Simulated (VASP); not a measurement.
Si3Ge in VASP: the effect of exact exchange

Crystal: Si3Ge.

```
CELL_PARAMETERS angstrom
2.71500 0.00000 0.00000
-1.35750 2.35126 0.00000
0.00000 0.00000 10.11061
ATOMIC_POSITIONS crystal
Si 0.00000 0.00000 0.50000
Si 0.00000 0.00000 0.74356
Si 0.00000 0.00000 0.25644
Ge 0.00000 0.00000 0.00000
```

The cell comes from a database or a generator and needn't be the stable form of this composition.

Alike in all runs:

| Quantity | Value |
| --- | --- |
| Program | VASP 6.6.1 |
| Task | single point |
| Functional | PBE0(alpha) |
| Potentials or basis | VASP PAW PBE potentials, release 64 (Si, Ge_d) |
| Cutoff | 520 eV |
| k mesh | 6 × 6 × 2 |
| Occupations | fermi-dirac, width 0.05 eV |
| Spin | no spin polarisation |

Question: One run gave: pressure -0.9 GPa; largest force 0.22 eV/Å. Which exact exchange did it use?
A. 0.05
B. 0.15
C. 0.3
D. 0.2
E. 0.25

Answer: A.

```csv
exact exchange,pressure (GPa),largest force (eV/Å)
0.05,-0.9,0.22
0.1,-1.6,0.23
0.15,-2.7,0.31
0.2,-3.7,0.37
0.25,-4.5,0.38
0.3,-5.2,0.39
```

Caveats: all runs use coarse meshes; the PAW data sets were made with another functional, which shifts forces and pressure a little.

Run times: 6 timed runs behind this (PBE0(alpha) single point; inputs of 4 atoms) needed 14 to 30 min of wall time each (median 19 min), on one MPI rank of Intel Xeon Platinum 8259CL (Skylake/Cascade Lake). Launch command: `mpirun -np 1 vasp_std > vasp.out`. The hosts were shared with other jobs.

A second look at the settings:

The output of the VASP runs behind these results holds a warning:

```
Your highest band is occupied at some k-points! Unless you are
performing a calculation for an insulator or semiconductor, without
unoccupied bands, you have included TOO FEW BANDS!! Please increase
the parameter NBANDS in file INCAR to ensure that the highest band
is unoccupied at all k-points. It is always recommended to include
a few unoccupied bands to accelerate the convergence of
molecular-dynamics runs (even for insulators or semiconductors),
since the presence of unoccupied bands improves wavefunction
prediction and helps to suppress 'band-crossings'.
```

With so few bands the highest one wasn't always empty. A run without an empty band can't tell whether further states should be occupied, and if they should, its results are off.

The runs in the next table were repeated with the change shown and all else as before. The warning no longer appears.

| run | change | quantity | first run | second run |
| --- | --- | --- | --- | --- |
| Si3Ge, PBE0(alpha), 6×6×2 mesh, AEXX 0.3 | NBANDS default → 24 | pressure (GPa) | -5.22 | -2.65 |
| Si3Ge, PBE0(alpha), 6×6×2 mesh, AEXX 0.25 | NBANDS default → 24 | largest force on an atom (eV/Å) | 0.385 | 0.004 |
| Si3Ge, PBE0(alpha), 6×6×2 mesh, AEXX 0.2 | NBANDS default → 24 | pressure (GPa) | -3.72 | -1.93 |
| Si3Ge, PBE0(alpha), 6×6×2 mesh, AEXX 0.15 | NBANDS default → 24 | pressure (GPa) | -2.71 | -1.11 |
| Si3Ge, PBE0(alpha), 6×6×2 mesh, AEXX 0.1 | NBANDS default → 24 | pressure (GPa) | -1.61 | -0.42 |
| Si3Ge, PBE0(alpha), 6×6×2 mesh, AEXX 0.05 | NBANDS default → 24 | largest force on an atom (eV/Å) | 0.221 | 0.191 |

As far as this setting goes, the second runs' values are the better ones. The other settings and the input cells are as before, and weren't tested. What the text above works out from the first values needs another look.

All runs used VASP 6.6.1, the later ones in a build with local bug fixes that don't change this comparison. The second runs took 12 min to 23 min each on one core of an Intel Xeon, on a shared host.
